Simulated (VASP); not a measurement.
# ZrB2: molecular dynamics, part 3 of 3

Aim: follow ZrB2 in time and read averages from the run. The start is a cell from a database of measured crystal structures.

VASP 6.6.1, plane waves and PAW; the level of theory is named at each step.

So far. Step 2 (Relax the host): The run ended after 4 ionic steps, 0.001 eV below its first step, once forces and stress met EDIFFG = -0.02.

## (3) Molecular dynamics (continued)

Level of this step: molecular dynamics on a force field learned on the fly from r2SCAN, most frames from the fitted field; plane waves and PAW (Zr_sv, B) (VASP).

OUTCAR, selected parts (step 3):

```text
 Found      8 irreducible k-points:

   k-points           NKPTS =      8   k-points in BZ     NKDIM =      8   number of bands    NBANDS=    136

   dimension x,y,z NGX =    28 NGY =   28 NGZ =   60
   dimension x,y,z NGXF=    56 NGYF=   56 NGZF=  120

   ENCUT  =  280.0 eV  20.58 Ry    4.54 a.u.   8.92  8.92 19.48*2*pi/ulx,y,z

   NELECT =     216.0000    total number of electrons

 E-fermi :  10.4802

 k-point     1 :       0.0000    0.0000    0.0000
  band No.  band energies     occupation
    ...
    104       8.5063      2.00000
    105       8.6776      2.00000
    106       8.7482      2.00000
    107       9.4733      2.00000
    108       9.6524      2.00000
    109      11.6708      0.00000
    110      11.7388      0.00000
    111      11.9025      0.00000
    112      11.9649      0.00000
    113      12.0245      0.00000
    ...

 k-point     2 :       0.5000   -0.0000    0.0000
  band No.  band energies     occupation
    ...
    104       8.5685      2.00000
    105       8.9706      2.00000
    106       9.2039      2.00000
    107      10.2195      1.97381
    108      10.4453      1.28122
    109      10.8962      0.00202
    110      10.9958      0.00039
    111      11.8128      0.00000
    112      11.8726      0.00000
    113      12.0096      0.00000
    ...

  Total       -1.7457603      3.5916793      8.8234293      5.1183849      0.4465593     -1.2670584
  in kB       -7.5468539     15.5266899     38.1433413     22.1265785      1.9304586     -5.4774442
  external PRESSURE =      15.3743924 kB  Pullay stress =       0.0000000 kB

  energy-cutoff  :      280.00
  volume of cell :      370.62
      direct lattice vectors                 reciprocal lattice vectors
    -4.755501056  2.745589815  3.548193823     0.000000000  0.182110233  0.140916766
     4.755501056 -2.745589815  3.548193823     0.157712088  0.091055116  0.140916766
     4.755501056  8.236769445-10.644581468     0.052570696  0.091055116  0.000000000

 POSITION                                       TOTAL-FORCE (eV/Angst)
 -----------------------------------------------------------------------------------
      9.42154      5.50881     -7.06360         1.329399     -0.321761     -0.269733
     -0.00319      0.08911      3.60373        -0.083247     -1.880853     -0.964937
      3.05094      0.00345      3.63347         3.238094     -0.869413     -2.320675
     -1.57580      2.57695      3.59488        -0.389609      3.980061     -0.690960
      1.63737      2.73549     -3.49385        -0.656360      1.171141     -1.451019
      1.53746      2.69556     -0.03539         1.354780      0.474537      0.700101
      0.05556      5.49388     -3.53783        -0.918762     -0.277993      0.034147
      0.13109      5.49472     -0.07527        -2.218616      0.156084      1.385833
      3.16668      5.56937     -7.04908         0.558006     -1.371777     -0.767934
      3.27450      5.43597     -3.63670        -1.917220      1.661926      1.625149
      6.29737      5.57182     -3.61786         0.766325     -1.493873      1.699233
      1.50540      8.21188     -3.61426         1.068944      0.634638      1.410969
      1.56927      0.86459      1.76379         0.056795      0.680537      0.112514
     -3.08830      3.68597      1.55293        -1.385585     -0.289584      3.718290
      0.14829      3.77946      1.76575        -2.066323     -1.632977      0.008146
      0.04959      3.75159     -1.74685        -0.601251     -1.369036     -0.263697
      3.20764      3.58552     -1.78541         0.094486      1.306635      0.236297
     -1.57522      6.49797     -1.68241         0.101947     -1.770222     -1.559887
      1.55826      6.46624     -1.71351        -0.155905     -1.519694     -1.115234
      1.61411      6.50232     -5.36221         0.036158     -0.900529      0.339931
      4.75675      6.45762     -5.32188         0.483037     -0.234235     -0.311009
     -0.00983      9.09449     -5.39025        -0.777185      0.444612      0.759745
      3.17732      9.11663     -5.27172        -0.348306      1.036569     -0.275042
      3.18237      9.00448     -8.82782        -0.491190      1.875347     -0.613911
     -0.02948      1.91643      1.81487         0.777691     -1.224464     -0.343123
      4.73342     -0.82812      1.77041         0.262723     -0.777442      0.524633
      3.17028      1.84983     -1.83969         1.086597     -0.230182      1.050707
      3.15772      1.82491      1.86360         0.284397      0.200125     -0.994055
      1.69125      4.58951     -1.72027        -0.912075     -0.161008     -0.824418
      6.39918      1.91400     -1.81805        -0.104713     -0.408578      0.563790
      4.76644      4.56533     -5.39102        -0.267989      0.496209      0.553032
      4.73899      4.55595     -1.76982         0.208380     -0.002276     -0.373084
      3.22450      7.38449     -5.30707        -0.915033     -0.676547     -0.156720
      7.75988      4.46679     -5.32134         3.172517      1.914427     -0.476559
      6.24668      7.28471     -8.83029         0.726957      0.548289     -0.286289
      6.41549      7.26766     -5.27733        -1.390441      0.834435     -0.668672
 -----------------------------------------------------------------------------------
    total drift:                                0.007423      0.003129     -0.004441

  FREE ENERGIE OF THE ION-ELECTRON SYSTEM (eV)
  ---------------------------------------------------
  free  energy   TOTEN  =      -483.6697424516 eV

  energy  without entropy=     -483.6309989227  energy(sigma->0) =     -483.65037069

[... 7 further parts left out ...]
```

Rows from the run:

| time (fs) | T (K) | potential (meV/atom) |
| --- | --- | --- |
| 1.0 | 700 | 0.0 |
| 66.0 | 655 | 125.9 |
| 136.0 | 717 | 97.6 |
| 201.0 | 703 | 67.9 |
| 267.0 | 795 | 103.2 |
| 332.0 | 580 | 99.4 |
| 402.0 | 532 | 108.5 |
| 467.0 | 662 | 86.9 |
| 533.0 | 561 | 105.3 |
| 598.0 | 604 | 93.0 |
| 668.0 | 653 | 93.7 |
| 733.0 | 633 | 69.6 |
| 799.0 | 583 | 111.3 |
| 864.0 | 531 | 102.3 |
| 934.0 | 769 | 71.6 |
| 1000.0 | 758 | 110.7 |

Mean square displacement at the end: Zr 0.011 Å², B 0.016 Å².

Positions (Å) at 1000.0 fs:

```xyz
36
Lattice="-4.756 2.746 3.548 4.756 -2.746 3.548 4.756 8.237 -10.645" Properties=species:S:1:pos:R:3 pbc="T T T"
Zr    0.074    0.081   -0.050
Zr   -0.026    0.088    3.579
Zr    3.146    0.033    3.539
Zr   -1.618    2.612    3.533
Zr    1.606    2.821   -3.446
Zr    1.558    2.669    0.071
Zr    4.788    2.749   -0.040
Zr    0.097    5.562   -0.124
Zr    3.147    5.422    0.061
Zr    3.151    5.537   -3.480
Zr    6.318    5.539   -3.633
Zr    1.545    8.200   -3.574
B     1.632    1.001    1.879
B    -3.068    3.495    1.842
B     0.056    3.628    1.749
B     0.097    3.572   -1.790
B     3.196    3.696   -1.675
B    -1.730    6.378   -1.769
B     1.675    6.384   -1.730
B     1.540    6.355   -5.356
B     4.729    6.352   -5.477
B    -0.037    9.169   -5.188
B     3.132    9.078   -5.281
B     3.170    8.966   -8.834
B    -0.023    1.852    1.921
B     4.710   -0.912    1.722
B     3.082    1.800   -1.707
B     3.185    1.813    1.776
B     1.579    4.532   -1.879
B     6.328    1.784   -1.780
B     4.684    4.496   -5.346
B     4.777    4.561   -1.776
B     3.173    7.274   -5.375
B     7.830    4.565   -5.273
B     1.654   -0.952    1.675
B     6.385    7.108   -5.409
```

This step gave:

- electronic cycles: 208
- electrons: 216
- mean temperature over the second half: 647.2 K
- mean potential energy over the second half: -13.45 eV/atom
- first principles steps: 26

Second half of the stage. The pair distribution g(r) by r; read off at these points:

| r (Å) | B-B | B-Zr | Zr-Zr |
| --- | --- | --- | --- |
| 0.04 | 0 | 0 | 0 |
| 0.21 | 0 | 0 | 0 |
| 0.39 | 0 | 0 | 0 |
| 0.56 | 0 | 0 | 0 |
| 0.64 | 0 | 0 | 0 |
| 0.81 | 0 | 0 | 0 |
| 0.99 | 0 | 0 | 0 |
| 1.16 | 0 | 0 | 0 |
| 1.33 | 0 | 0 | 0 |
| 1.50 | 0 | 0 | 0 |
| 1.67 | 0.708 | 0 | 0 |
| 1.84 | 5.07 | 0 | 0 |
| 1.93 | 2.12 | 0 | 0 |
| 2.10 | 0.093 | 0 | 0 |
| 2.27 | 0 | 0.072 | 0 |
| 2.44 | 0 | 5.33 | 0 |
| 2.61 | 0 | 7.55 | 0 |
| 2.79 | 0 | 0.327 | 0 |
| 2.96 | 0.226 | 0 | 0.41 |
| 3.04 | 1.29 | 0 | 2.45 |
| 3.13 | 2.93 | 0 | 5.92 |
| 3.21 | 2.81 | 0 | 5.83 |
| 3.39 | 0.449 | 0 | 0.573 |
| 3.56 | 1.50 | 0 | 1.76 |
| 3.64 | 1.61 | 0 | 0.99 |
| 3.73 | 1.07 | 0.003 | 0.183 |
| 3.90 | 1.30 | 0.746 | 0 |
| 3.99 | 1.78 | 2.7 | 0 |
| 4.07 | 1.37 | 3.83 | 0 |
| 4.16 | 0.432 | 2.4 | 0 |
| 4.33 | 0.014 | 0.086 | 0 |
| 4.50 | 0.088 | 0 | 0.088 |
| 4.67 | 2.05 | 0 | 3.83 |
| 4.76 | 3.56 | 0 | 5.46 |
| 4.84 | 3.15 | 0.019 | 3.88 |
| 5.01 | 1.14 | 1.50 | 0.113 |
| 5.19 | 0.752 | 4.47 | 0.006 |
| 5.36 | 0.438 | 0.466 | 0.77 |
| 5.44 | 0.902 | 0.358 | 1.88 |
| 5.61 | 0.465 | 1.89 | 0.81 |
| 5.79 | 0.146 | 0.451 | 0.009 |
| 5.96 | 1.54 | 0.004 | 0 |

Beyond half the shortest lattice vector, 3.3 Å, g(r) counts periodic images.

The mean square displacement (Zr) oscillates, so the rows of the table below give means over windows of 50 fs about each position, cut where the curve ends. Its first 14 maxima inside the range that stand out by 2 % of the span (fs: Å²): 101.0: 0.0116, 135.0: 0.0108, 177.0: 0.0117, 235.0: 0.0132, 260.0: 0.0144, 286.0: 0.0125, 370.0: 0.0089, 445.0: 0.0108, 520.0: 0.0092, 621.0: 0.0221, 747.0: 0.0116, 806.0: 0.0118, 839.0: 0.012, 898.0: 0.0085. Its minima: 118.0: 0.0096, 151.0: 0.0076, 210.0: 0.0083, 252.0: 0.0118, 277.0: 0.0112, 319.0: 0.0056, 386.0: 0.0078, 495.0: 0.0082, 546.0: 0.0063, 722.0: 0.011, 764.0: 0.0092, 822.0: 0.0112, 881.0: 0.0073, 906.0: 0.008.

From every step, with the plain mean of all displacements taken off; figures from the saved frames alone differ a little. Mean square displacement against time; means over each step:

| time (fs) | Zr (Å²) | B (Å²) |
| --- | --- | --- |
| 50 | 0.00739 | 0.0165 |
| 100 | 0.0107 | 0.0159 |
| 150 | 0.00964 | 0.0134 |
| 200 | 0.00974 | 0.0150 |
| 250 | 0.0128 | 0.0153 |
| 300 | 0.00957 | 0.0138 |
| 350 | 0.00760 | 0.0166 |
| 400 | 0.00897 | 0.0168 |
| 450 | 0.00993 | 0.0152 |
| 500 | 0.00873 | 0.0135 |
| 550 | 0.00690 | 0.0138 |
| 600 | 0.0149 | 0.0127 |
| 650 | 0.0165 | 0.0147 |
| 700 | 0.0122 | 0.0114 |
| 750 | 0.0106 | 0.0111 |
| 800 | 0.0110 | 0.0147 |
| 850 | 0.0104 | 0.0125 |
| 900 | 0.00857 | 0.0126 |
| 950 | 0.0131 | 0.0125 |

Root mean square errors on the training set, last refits. Fit errors, by row:

| energy (eV/atom) | force (eV/Å) | stress (kbar) |
| --- | --- | --- |
| 0.001028 | 0.281 | 17.15 |
| 0.001359 | 0.1785 | 12.37 |
| 0.002065 | 0.1478 | 10.76 |
| 0.001237 | 0.1448 | 10.17 |
| 0.001274 | 0.1501 | 9.661 |

## (4) Results

* stage 1 (andersen, 700 to 700 K): mean temperature over the second half 647 K

In words: Over the second half of the last stage the temperature averages 647 K, against a target of 700 K at its end. The stage lasts 999 fs, and over its second half the mean square displacements average 0.012 Å² for Zr and 0.013 Å² for B. In the last stage all atoms vibrate about fixed places. The run is short and the cell small, so averages carry sampling noise and a crystal can overheat past its melting point. Pair distances beyond half the cell's width count periodic images.

What the underlying runs cost (VASP, r2SCAN, ZrB2), all on 4 MPI ranks of Intel Xeon Platinum 8259CL at 2.50GHz (Skylake/Cascade Lake), shared host:

| run | atoms | k-mesh | cutoff | wall time |
| --- | --- | --- | --- | --- |
| cell relaxation | 3 | 7×7×5 | 420 eV | 39 s |
| dynamics of 1000 steps and a learned force field | 36 | 2×2×2 | 280 eV | 40 min |

## A fault in the set-up: the k mesh of a metal's dynamics

The dynamics of ZrB2 has a 2×2×2 mesh on 36 atoms. A supercell needs fewer k points than a small cell, but a metal's forces depend on its Fermi surface, which so few points may not resolve. VASP doesn't warn of that. Single points on the positions of the run's POSCAR and of its CONTCAR, with a tighter EDIFF, measure it:

| k mesh | r.m.s. force error at CONTCAR (meV/Å) | energy at CONTCAR less that at POSCAR (meV/atom) | wall time |
| --- | --- | --- | --- |
| 2×2×2 | 57.9 | 109.4 | 4 min on 4 ranks, 2 runs |
| 3×3×3 | 28.1 | 108.8 | 4.4 min on 4 ranks, 2 runs |
| 4×4×4 | 10.3 | 109.8 | 8.8 min on 4 ranks, 2 runs |
| 5×5×5 | 8.3 | 109.7 | 24 min on 4 ranks, 2 runs |
| 6×6×6 | reference | 109.8 | 19 min on 8 ranks, 2 runs |

On the first mesh the force components are off by 58 meV/Å (5 % of the r.m.s. force), and the energy difference by 0.4 meV/atom. On 4×4×4 those errors are 10 meV/Å (0.88 % of the r.m.s. force) and 0.0 meV/atom.

Below, "first run" is the dynamics of ZrB2. The rerun repeats the dynamics from the same start on the 4×4×4 mesh. Changes from the first run's INCAR to the rerun's:

```diff
-KPAR = 4
+KPAR = 32
```

The rerun's KPOINTS:

```
Automatic mesh
0
Gamma
4 4 4
0 0 0
```

KPAR sets how the ranks divide the work, and VASP may round the number of bands up to suit it. The runs side by side:

| run | k mesh | r.m.s. displacement at the end, less the common drift (Å) | wall time |
| --- | --- | --- | --- |
| first run | 2×2×2 | 0.12 | 40 min on 4 ranks |
| the same again | 2×2×2 | 0.11 | 13 min on 8 ranks |
| rerun | 4×4×4 | 0.12 | 34 min on 32 ranks |

The first run was on 4 MPI ranks of Intel Xeon Platinum 8259CL at 2.50GHz (Skylake/Cascade Lake), shared host. The later ones used another build of VASP 6.6.1, on AMD EPYC (Zen 3, Zen 4 and Zen 5) in virtual machines on shared hosts, so their times compare only roughly.

The r.m.s. displacement at the end, less the common drift stays at 0.12 Å. Values from runs this short scatter by chance, so the single points are the cleaner test. An error of the size that they show can bias averages and structure, though runs this short can't measure by how much.

[Lines on the potential files, build, host, timing and source positions are cut from VASP's logs without a mark.]

[Logs are printed without paths, hosts, clocks, repeated set-up lines and the standing remarks that a program may print on its own settings, such as how far it seeks lower states.]

[Hosts, paths, dates, database ids (printed as entryN), source tags and the programs' standing remarks are cut or masked in the printed files.]

[Runs that stopped without an error message from VASP are left out.]
